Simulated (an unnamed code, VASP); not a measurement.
# Cross-check of GaAs between VASP and the unnamed code, part 2 of 2

Wanted: the spread between two codes on one cell, functional and k mesh. The cell is taken from a series of runs on this material, whose earlier steps may have relaxed, scaled, displaced or heated it; both programs get it as it stands.

VASP 6.6.1 and the unnamed code.

So far: Set-up; VASP: zone-centre phonons, LDA.

## 3. The unnamed code: zone-centre phonons, LDA

Level of this step: the unnamed code beside VASP: Kohn-Sham DFT, plane waves, LDA (unnamed code).

The unnamed code runs on its PAW soft_1 files.

The same cell, functional (in two slightly different forms) and mesh now go to the unnamed code, which takes its cutoff from its data sets.

The input, input.yaml:

```yaml
crystal:
  lattice:
    - [0.0, 2.8015629866, 2.8015629866]
    - [2.8015629866, 0.0, 2.8015629866]
    - [2.8015629866, 2.8015629866, 0.0]
  atoms:
    - { symbol: Ga, position: [0.0, 0.0, 0.0] }
    - { symbol: As, position: [0.75, 0.75, 0.75] }
kpoints:
  mp_grid: { grid: [12, 12, 12] }
hamiltonian:
  xc: lda
  pseudopotentials: { kind: paw, paw: { folder: soft_1 }, xc_functional: pbe }
scf:
  occupations: { method: fixed }
output:
  eigenvalues: true
phonons:
  method: dfpt
  dielectric: true
  rigid_motions: translations
  raman: true
```

Launch:

```
$ dft run input.yaml --threads 4 --pin off --max-ram 10240MiB --backend cpu --events-out ev --progress --plain --runs-dir out
```

Numbers of over 12 decimals in the logs are rounded to 6 here.

Log:

```text
Engine: dft, aarch64-unknown-linux-gnu
Pseudopotentials: kind: paw
Pseudopotential: Ga, paw, valence charge 13, recommended cutoff 420 eV (normal), soft_1/Ga.paw
Pseudopotential: As, paw, valence charge 15, recommended cutoff 420 eV (normal), soft_1/As.paw
Functional definition: SPW92
  exchange = slater_x
  correlation = pw_c
Crystal: 2 atoms, lattice volume = 43.978 Å³
Basis set: ecut = 420 eV, 869 PW (Γ), exchange–correlation on 54×54×54 points (8 copies of the dense FFT grid, shifted against one another)
Bands: 18, of which v1, the nominal top of the filled ones, is band 14 counted from 1 (13 counted from 0)
Symmetry: 24 space group operations
k-points: 280 of 1728 (irreducible under 4 space group operations, time reversal used)
Non-local potential: Ga, projectors of the file, l = 0: 2, l = 1: 2, l = 2: 3, l = 3: 1
Non-local potential: As, projectors of the file, l = 0: 2, l = 1: 2, l = 2: 3, l = 3: 1
PAW form: soft (Blöchl's): semilocal exchange-correlation on the pseudo side does not see the compensation charge
PAW frozen core: Ga, regenerated for the run's functional, and the local potential with it (the file was generated under x = pbe(κ = 0.804, μ = 0.219515), c = pbe(β = 0.066725))
PAW frozen core: As, regenerated for the run's functional, and the local potential with it (the file was generated under x = pbe(κ = 0.804, μ = 0.219515), c = pbe(β = 0.066725))
PAW one-centre angular grid: Ga, 590 points (default); XC on 64 Gauss nodes
PAW one-centre angular grid: As, 590 points (default); XC on 64 Gauss nodes
Initial density: superposition of atomic densities (chi_scale 0.1, normalization cell, long waves kept (reshape's long-wave potential 0.00 eV rms))
Initial wavefunctions: pseudopotential atomic-orbital guess
Functional: x = slater, c = lda
SCF iter   1: F=—  HF=-8481.460944 eV  |F-HF|=—  |Δ(HF+E_count)|=         —  Δρ=4.26e-2  dr2=5.02e-1  ethr=3.10e-3  ⟨swp⟩=4.8  Hψ=21946  notcnv=0  defer=501
preconditioner: auto → none  [insulator: Δε(μ)=0.565 eV  Ē_g=15.881 eV  n_scr=14 (ndim 8)  ℏωp=23.8 eV  f_vac=0.000  ε∞_Penn≈3.2]
SCF iter   2: F=—  HF=-8481.331344 eV  |F-HF|=—  |Δ(HF+E_count)|=   1.30e-1  Δρ=1.75e-2  dr2=7.81e-2  ethr=1.79e-3  ⟨swp⟩=2.0  Hψ=7900  notcnv=0  defer=500
SCF iter   3: F=—  HF=-8481.312428 eV  |F-HF|=—  |Δ(HF+E_count)|=   1.89e-2  Δρ=5.58e-3  dr2=6.73e-3  ethr=2.79e-4  ⟨swp⟩=2.1  Hψ=8217  notcnv=0  defer=525
SCF iter   4: F=—  HF=-8481.307056 eV  |F-HF|=—  |Δ(HF+E_count)|=   5.37e-3  Δρ=1.04e-3  dr2=1.71e-4  ethr=2.40e-5  ⟨swp⟩=2.5  Hψ=8282  notcnv=0  defer=544
SCF iter   5: F=—  HF=-8481.307072 eV  |F-HF|=—  |Δ(HF+E_count)|=   1.60e-5  Δρ=2.00e-4  dr2=1.81e-5  ethr=6.10e-7  ⟨swp⟩=2.0  Hψ=9532  notcnv=0  defer=548
SCF iter   6: F=—  HF=-8481.307065 eV  |F-HF|=—  |Δ(HF+E_count)|=   6.92e-6  Δρ=6.35e-5  dr2=1.01e-6  ethr=6.48e-8  ⟨swp⟩=2.0  Hψ=9072  notcnv=0  defer=473
SCF iter   7: F=—  HF=-8481.307065 eV  |F-HF|=—  |Δ(HF+E_count)|=   3.88e-7  Δρ=1.55e-5  dr2=4.04e-8  ethr=3.61e-9  ⟨swp⟩=2.0  Hψ=8410  notcnv=0
SCF iter   8: F=—  HF=-8481.307065 eV  |F-HF|=—  |Δ(HF+E_count)|=   2.13e-8  Δρ=3.58e-6  dr2=2.43e-9  ethr=1.44e-10  ⟨swp⟩=2.0  Hψ=7849  notcnv=0
SCF iter   9: F=-8481.307065 eV  HF=-8481.307065 eV  |F-HF|=5.46e-12  |Δ(HF+E_count)|=   2.06e-9  Δρ=3.02e-7  dr2=1.23e-11  ethr=1.00e-12  ⟨swp⟩=6.4  Hψ=34064  notcnv=0
SCF 1 converged in 9 iterations: F = -8481.307065 eV  dr2 = 1.23e-11
  greatest PAW one-centre occupation: 0.999 electrons in one spin orbital (limit 2), on the As atom at site 1 (counted from 0), in its partial waves of l = 2
NSCF: frozen V_eff on 1 k-points
DFPT response loops at Γ: preconditioner auto → none (the input reference at scf.mixing.eps_inf says where Resta's filter doesn't serve); β = 0.50; Broyden in place of MSR1
── the response to a field inside a basis, on 14×14×14 k-points: an SCF that follows is theirs, and a resumed run solves both again ──
Bands: 15, of which v1, the nominal top of the filled ones, is band 14 counted from 1 (13 counted from 0)
k-points: 280
Initial density: handed on by an earlier stage of this run
Initial wavefunctions: pseudopotential atomic-orbital guess (no wavefunctions were taken with the density)
Eigensolver: Dense (280 Hₖ)
SCF iter   1: F=—  HF=-8481.306118 eV  |F-HF|=—  |Δ(HF+E_count)|=         —  Δρ=1.17e-4  dr2=2.81e-6  ethr=1.00e-1
preconditioner: auto → none  [insulator: Δε(μ)=0.523 eV  Ē_g=13.114 eV  n_scr=14 (ndim 8)  ℏωp=23.8 eV  f_vac=0.067  ε∞_Penn≈4.3]
SCF iter   2: F=—  HF=-8481.306117 eV  |F-HF|=—  |Δ(HF+E_count)|=   1.15e-6  Δρ=8.26e-5  dr2=1.33e-6  ethr=1.00e-8
SCF iter   3: F=—  HF=-8481.306117 eV  |F-HF|=—  |Δ(HF+E_count)|=   7.12e-8  Δρ=1.40e-5  dr2=6.68e-8  ethr=4.77e-9
SCF iter   4: F=—  HF=-8481.306117 eV  |F-HF|=—  |Δ(HF+E_count)|=   1.36e-7  Δρ=3.82e-6  dr2=5.00e-9  ethr=2.39e-10
SCF iter   5: F=—  HF=-8481.306117 eV  |F-HF|=—  |Δ(HF+E_count)|=   2.33e-9  Δρ=1.01e-6  dr2=2.89e-10  ethr=1.79e-11
SCF iter   6: F=-8481.306117 eV  HF=-8481.306117 eV  |F-HF|=1.82e-12  |Δ(HF+E_count)|=  3.64e-12  Δρ=1.66e-7  dr2=5.21e-12  ethr=1.03e-12
SCF 1 converged in 6 iterations: F = -8481.306117 eV  dr2 = 5.21e-12
DFPT response loops at Γ: mixed as the last ones told, above
DFPT response loops at Γ: mixed as the last ones told, above
WARN: field response: ε∞ stands inside a basis, on 14×14×14 points; the force constants stand on the 12×12×12 k-mesh, whose period is 9.25 times the interband length at k = (0.0000, 0.0000, 0.0000), direct gap 0.491 eV, under 14: take them and everything formed from them as unconverged, and compare with a denser kpoints.mp_grid
SCF converged after 9 iterations
Free energy (F): -8481.307065 eV
Harris-Foulkes:  -8481.307065 eV  (|F-HF|=5.46e-12)
Internal energy: -8481.307065 eV  (E = F + TS)
E sigma→0 (E₀):  -8481.307065 eV
Fermi energy:    7.973429 eV
--- Per-component energies (eV) ---
  E_band       = -322.512650
  E_kinetic    = 211.339949
  E_local      = -3627.921978  (includes V_loc(G=0)·N_el)
  E_nonlocal   = -481.090435
  E_hartree    = 2117.063145
  E_xc         = -133.896719
  E_vxc        = -131.198977  (∫ρ·V_xc dr)
  E_paw        = -3847.517911  (= ΣΔE_a)
  E_vpaw       = -527.767092  (= ΣTr[D̂ρ^β])
  E_aug_tail   = -0.000222  (compensation charges beyond the density's cutoff)
  E_ewald      = -2723.086605
  E_core_change = 3.803710  (= ΣΔE_core)
  E_smearing   = -0.000000  (= −TS)
  E_closure    = 0.000000  (closes the sum)
  Σ components = -8481.307065   (vs F -8481.307065, Δ=0.00e0)
--- Band table (eV; the first three rows and the last of 280) ---
  k-point 0: bands = [... 10 lower, -5.0041, 7.9734, 7.9734, 7.9734, 8.4643, 11.6703, 11.6703, 11.6703]
  k-point 1: bands = [... 10 lower, -4.9191, 6.7216, 7.8541, 7.8541, 9.3220, 11.8241, 11.8455, 11.8455]
  k-point 2: bands = [... 10 lower, -4.6716, 5.1862, 7.5752, 7.5752, 9.5716, 12.2349, 12.2349, 12.6351]
  k-point 279: bands = [... 10 lower, -2.3308, 1.1749, 4.2908, 4.4814, 12.6277, 12.6370, 13.3642, 13.9450]
--- Phonons (Γ-DFPT): 2 representative perturbations + reference, on 280 of 1728 k-points (Σ response iterations 6) ---
  k mesh reduced under 4 symmetry operations, with k and −k counted as one. Each operation leaves every solved perturbation unchanged. A smaller set is not considered because the run solves the response to a homogeneous field
  ASR residual: 2.265e-4 → 0.000e0 eV/Å²; symmetrization residual: 1.739e-6 eV/Å²
  ASR residual per site (eV/Å²): 2.27e-4 7.12e-5
  Γ frequencies (cm⁻¹): 0.00 0.00 0.00 268.79 268.79 268.79
  ε∞ (high-frequency dielectric tensor):
       13.968459    -0.000000     0.000000
       -0.000000    13.968459     0.000000
        0.000000     0.000000    13.968459
  ε⁰ (static dielectric tensor: ions relaxed, cell fixed):
       15.788972    -0.000000     0.000000
       -0.000000    15.788972     0.000000
        0.000000     0.000000    15.788972
  ε⁰ − ε∞ (ionic part):
        1.820514    -0.000000    -0.000000
       -0.000000     1.820514     0.000000
       -0.000000     0.000000     1.820514
  softest optical mode at Γ: 268.79 cm⁻¹; the repairs (sum rule, projections) moved no ω² at Γ by more than (0.96 cm⁻¹)²
  Born effective charges Z* (e; rows j = field, columns β = displacement):
    site 0:
         2.06041    0.00000   -0.00000
        -0.00000    2.06041    0.00000
        -0.00000    0.00000    2.06041
    site 1:
        -2.06041   -0.00000    0.00000
         0.00000   -2.06041   -0.00000
         0.00000   -0.00000   -2.06041
  Z* charge neutrality: 1.907e-5 e pre-enforcement
  solved inside a basis spanned on kpoints, on 14×14×14 k-points transformed towards the longest dipole: ε∞ is read to err by 4.0e-2, Z* by 1.6e-2 e (field_mesh: kpoints solves on kpoints); Z* is corrected for what the basis lacks
  Raman tensors (in the event stream and the table raman_tensors.tsv): an entry may err by 1.6e-2 Å², one of the second-order susceptibility by 1.4e-1 pm/V (basis, points and sum rule); their sum over the sites missed zero by 3.252e-5 Å² ahead of its enforcement
  optical modes at Γ without the LO–TO term, one row a degenerate level:
      ω (cm⁻¹)  modes    IR ((D/Å)²/amu)  static Raman (Å⁴/amu)  depolarisation
        268.79      3             8.1360              3572.9858           0.750
  optical modes at Γ + LO–TO along q̂ = [1.0000, 0.0000, 0.0000]:
      ω (cm⁻¹)  modes    IR ((D/Å)²/amu)  static Raman (Å⁴/amu)  depolarisation
        268.79      2             5.4240              2381.9905           0.750
        285.77      1             2.7120              2193.4643           0.750
  optical modes at Γ + LO–TO along q̂ = [0.0000, 1.0000, 0.0000]:
      ω (cm⁻¹)  modes    IR ((D/Å)²/amu)  static Raman (Å⁴/amu)  depolarisation
        268.79      2             5.4240              2381.9905           0.750
        285.77      1             2.7120              2193.4643           0.750
  optical modes at Γ + LO–TO along q̂ = [0.0000, 0.0000, 1.0000]:
      ω (cm⁻¹)  modes    IR ((D/Å)²/amu)  static Raman (Å⁴/amu)  depolarisation
        268.79      2             5.4240              2381.9905           0.750
        285.77      1             2.7120              2193.4643           0.750
```

Wall time 6.2 min (4 threads of Arm Neoverse V1, shared host); peak memory 2 GiB.

## 4. Comparison

Known differences besides the potentials themselves: fixed occupations in the unnamed code, narrow Gaussian smearing in VASP; VASP's response is taken on the typed mesh, the unnamed code refines its own for the field response alone; the data sets hold 28 valence electrons in the unnamed code (on its PAW soft_1 files) and 18 in VASP; the cutoff is 420 eV in the unnamed code and 500 eV in VASP; VASP's log shows a relativistic correction to its local exchange, the unnamed code's none. Total energies have different zeros and are not compared.

Both answers:

```
                                     quantity  unnamed  VASP  difference
                                        ε∞ xx   13.97  17.69    -21.02 %
                                        ε∞ yy   13.97  17.69    -21.02 %
                                        ε∞ zz   13.97  17.69    -21.02 %
Born charge of Ga1 (mean of the diagonal) (e)    2.06   2.08       -0.02
Born charge of As2 (mean of the diagonal) (e)   -2.06  -2.08       +0.02
                   optical mode 1 to 3 (cm⁻¹)   268.8  270.7     -0.72 %
```

Modes are paired by rising frequency, not by their patterns, so a pair may set unlike modes beside each other; they are those without the splitting of longitudinal modes.

## 5. Further runs

Further runs change the set-up of one program: the unnamed code's method, potentials or start, or VASP's data sets, cutoff or form of LDA. The table gives the unnamed code less VASP for each quantity, since a change that brings one quantity closer may part another.

```csv
run,ε∞ xx (%),ε∞ yy (%),ε∞ zz (%),optical mode 1 to 3 (%),Born charge of Ga1 (mean of the diagonal) (e),Born charge of As2 (mean of the diagonal) (e)
as above,-21,-21,-21,-0.72,-0.020,0.020
VASP with the data sets Ga_d and As_d and a cutoff of 600 eV,-22,-22,-22,-0.27,-0.038,0.038
```

## 6. What came out

```
difference in ε∞ xx (zone-centre phonons, LDA) : -21 %
```

The difference in ε∞ xx is -21 % (zone-centre phonons, LDA), beyond the 5 % picked in this series as the mark of a large difference. The data sets hold unlike numbers of valence electrons (28 in the unnamed code and 18 in VASP), so part of the differences may come from the potentials. Zone-centre phonons, LDA, VASP with the data sets Ga_d and As_d and a cutoff of 600 eV: the difference in optical mode 1 to 3 goes from -0.72 to -0.27 %; the difference in Born charge of Ga1 (mean of the diagonal) goes from -0.020 to -0.038 e; the difference in Born charge of As2 (mean of the diagonal) goes from 0.020 to 0.038 e. Such differences can come from data sets, numerical settings and the points named under the comparisons, not from the functional's error against experiment.

## Rerun: too coarse a k mesh for the dielectric tensor

The main run discussed here is shown in an earlier part, not in this one.

The dielectric tensor of VASP's phonon run of GaAs at LDA with ENCUT = 500 comes from a 12×12×12 mesh. It converges far more slowly with the k mesh than the energy does, because the transitions with the least energy weigh most and often lie in a small part of the zone. VASP doesn't warn of that, so only denser meshes can show it.

The rerun has a denser mesh (without the modes, to save time). Changes to INCAR:

```diff
-IBRION = 8
-KPAR = 2
```

KPOINTS:

```
Automatic mesh
0
Gamma
48 48 48
0 0 0
```

VASP rounds the bands to 16 for these ranks. The runs side by side:

| run | k mesh | ε∞ xx | Born charge xx of the first Ga (e) | Born charge xx of the first As (e) |
| --- | --- | --- | --- | --- |
| first run | 12×12×12 | 17.686 | 2.080 | -2.080 |
| the same again | 12×12×12 | 17.686 | 2.080 | -2.080 |
| test | 18×18×18 | 14.659 | 2.051 | -2.051 |
| test | 24×24×24 | 14.038 | 2.047 | -2.047 |
| test | 36×36×36 | 13.791 | 2.046 | -2.046 |
| rerun | 48×48×48 | 13.754 | 2.045 | -2.045 |

The last two rows agree within 0.037 in ε∞ and 0.001 e, so these results are converged in this setting to about that. The first run was on 2 MPI ranks of Intel Xeon Platinum 8488C (Sapphire Rapids), shared host. The new runs used another build of VASP 6.6.1, and the rerun was on 8 MPI ranks of AMD EPYC (Zen 3) in a virtual machine, shared host.

The same test was made on these other runs of the study (* still moving at the end of its series):

| run | quantity | first | rerun |
| --- | --- | --- | --- |
| LDA phonon run, Ga_d + As_d, rerun on 36×36×36 | ε∞ xx | 17.867 | 13.809* |

ε∞ xx goes from 17.686 to 13.754 (-22.2 %). The new values replace the first ones. Whatever else rests on the first run is still printed as it gave it, and may be off too.

Beside the unnamed code, whose run is unchanged and keeps its own mesh (differences are the unnamed code less VASP):

| quantity | unnamed code | VASP, first | VASP, rerun | difference, first | difference, rerun |
| --- | --- | --- | --- | --- | --- |
| ε∞ xx, LDA phonon run, Ga_d + As | 13.969 | 17.686 | 13.754 | -3.717 | +0.214 |
| mean Born charge of the first Ga (e), LDA phonon run, Ga_d + As | 2.060 | 2.080 | 2.045 | -0.020 | +0.015 |
| mean Born charge of the first As (e), LDA phonon run, Ga_d + As | -2.060 | -2.080 | -2.045 | +0.020 | -0.015 |
| ε∞ xx, LDA phonon run, Ga_d + As_d | 13.969 | 17.867 | 13.809 | -3.898 | +0.160 |

The rerun lies closer to the unnamed code in every row, so VASP's set-up was at least part of the first difference there.

[Lines on the potential files, build, host, timing and source positions are cut from VASP's logs without a mark.]

[Logs are printed without paths, hosts, clocks, repeated set-up lines and the standing remarks that a program may print on its own settings, such as how far it seeks lower states.]

[Hosts, paths, dates, database ids (printed as entryN), source tags and the programs' standing remarks are cut or masked in the printed files.]

[VASP runs that did not converge can be left out without a line of their own.]
